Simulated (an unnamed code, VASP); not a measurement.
**B5P in VASP and in the unnamed code**

The input INCAR:

```
PREC = Accurate
ENCUT = 500
EDIFF = 1E-7
ISMEAR = 0
SIGMA = 0.2
LREAL = False
LASPH = True
NELM = 120
ALGO = Normal
ISIF = 3
LWAVE = False
LCHARG = False
GGA = PE
IBRION = 2
NSW = 36
EDIFFG = -0.08
GGA_COMPAT = False
NELMIN = 4
```

File KPOINTS:

```
regular mesh
0
Gamma
  5 5 5
```

File POSCAR:

```
B5P
1.0
    0.0000000000      3.0498522200      3.0498522200
    3.0498522200      0.0000000000      3.0498522200
    3.0498522200      3.0498522200      0.0000000000
B P
5 1
Direct
    0.3750000000      0.3750000000      0.8750000000
    0.3750000000      0.8750000000      0.3750000000
    0.8750000000      0.3750000000      0.3750000000
    0.3750000000      0.3750000000      0.3750000000
    0.7500000000      0.7500000000      0.7500000000
    0.0000000000      0.0000000000      0.0000000000
```

Input for the unnamed code:

```yaml
crystal:
  lattice:
    - [0.0, 3.04985222, 3.04985222]
    - [3.04985222, 0.0, 3.04985222]
    - [3.04985222, 3.04985222, 0.0]
  atoms:
    - { symbol: B, position: [0.375, 0.375, 0.875] }
    - { symbol: B, position: [0.375, 0.875, 0.375] }
    - { symbol: B, position: [0.875, 0.375, 0.375] }
    - { symbol: B, position: [0.375, 0.375, 0.375] }
    - { symbol: B, position: [0.75, 0.75, 0.75] }
    - { symbol: P, position: [0.0, 0.0, 0.0] }
basis:
  ecutwfc: 420
kpoints:
  mp_grid: { grid: [5, 5, 5] }
hamiltonian:
  xc: pbe
scf:
  occupations: { method: gaussian, width: 0.2 }
  lower_state_search: "off"
output:
  forces: true
  stress: true
  eigenvalues: true
relax:
  adjacent_minimum: "off"
  f_tol: 0.08
  max_steps: 16
  cell: { stress_tol: 0.8 }
```

Change from the starting cell: species swapped into the DyCu5 type (F-43m, No. 216).

Alike in both runs: task relaxation of cell and atoms; functional PBE; k mesh 5 × 5 × 5; occupations gaussian, width 0.2 eV; no spin polarisation.

|  | VASP | unnamed code |
| --- | --- | --- |
| version | VASP 6.6.1 | unnamed code |
| potentials or method | VASP PAW PBE potentials, release 64 (B, P), cutoff 500 eV | scalar-relativistic, plane waves, PAW |
| valence electrons in the cell | 20 | 20 |

|  | VASP | unnamed code | unnamed code less VASP |
| --- | --- | --- | --- |
| gap on the k mesh at the Fermi level, each at its own relaxed structure (eV) | none | none | - |
| relaxed volume (Å³/atom) | 7.46 | 7.53 | +0.067 |
| relaxed cell length with the largest relative difference (Å) | 3.986 | 3.998 | +0.0119 |

A gap of «none» marks a metal or a gap that the smearing closes.

Noted on VASP's run: the volume moved by over 15 %; too few bands were computed for a metal, which may touch its energy and stress.

Run times:

- unnamed code: 23 s of wall time on 1 thread of an Intel Xeon at 2.5 GHz (Skylake/Cascade Lake), started by `dft run input.yaml --threads 1 --pin off --max-ram 2560MiB --backend cpu --events-out ev --progress --plain --runs-dir out`.

Each run was timed once on a shared host, so it is rough. The unnamed code's time covers its whole relaxation, of 11 steps. The unnamed code was a development build. These times show the scale of the cost.

A closer look at the VASP input:

There is a warning in the output of the VASP run above:

```
Your highest band is occupied at some k-points! Unless you are
performing a calculation for an insulator or semiconductor, without
unoccupied bands, you have included TOO FEW BANDS!! Please increase
the parameter NBANDS in file INCAR to ensure that the highest band
is unoccupied at all k-points. It is always recommended to include
a few unoccupied bands to accelerate the convergence of
molecular-dynamics runs (even for insulators or semiconductors),
since the presence of unoccupied bands improves wavefunction
prediction and helps to suppress 'band-crossings'.
```

With 14 bands the highest one wasn't always empty. A run without an empty band can't tell whether further states should be occupied, and if they should, its results are off.

So the calculation was run again with this line in the INCAR, all else as before:

```
NBANDS = 20
```

The warning no longer appears.

|  | first run | second run |
| --- | --- | --- |
| relaxed volume per atom (Å³) | 7.46 | 7.47 |
| relaxed length of the first cell vector (Å) | 3.986 | 3.987 |

Here the values hardly move, which could only be known by checking.

Both runs used VASP 6.6.1, the later one in a build with local bug fixes.
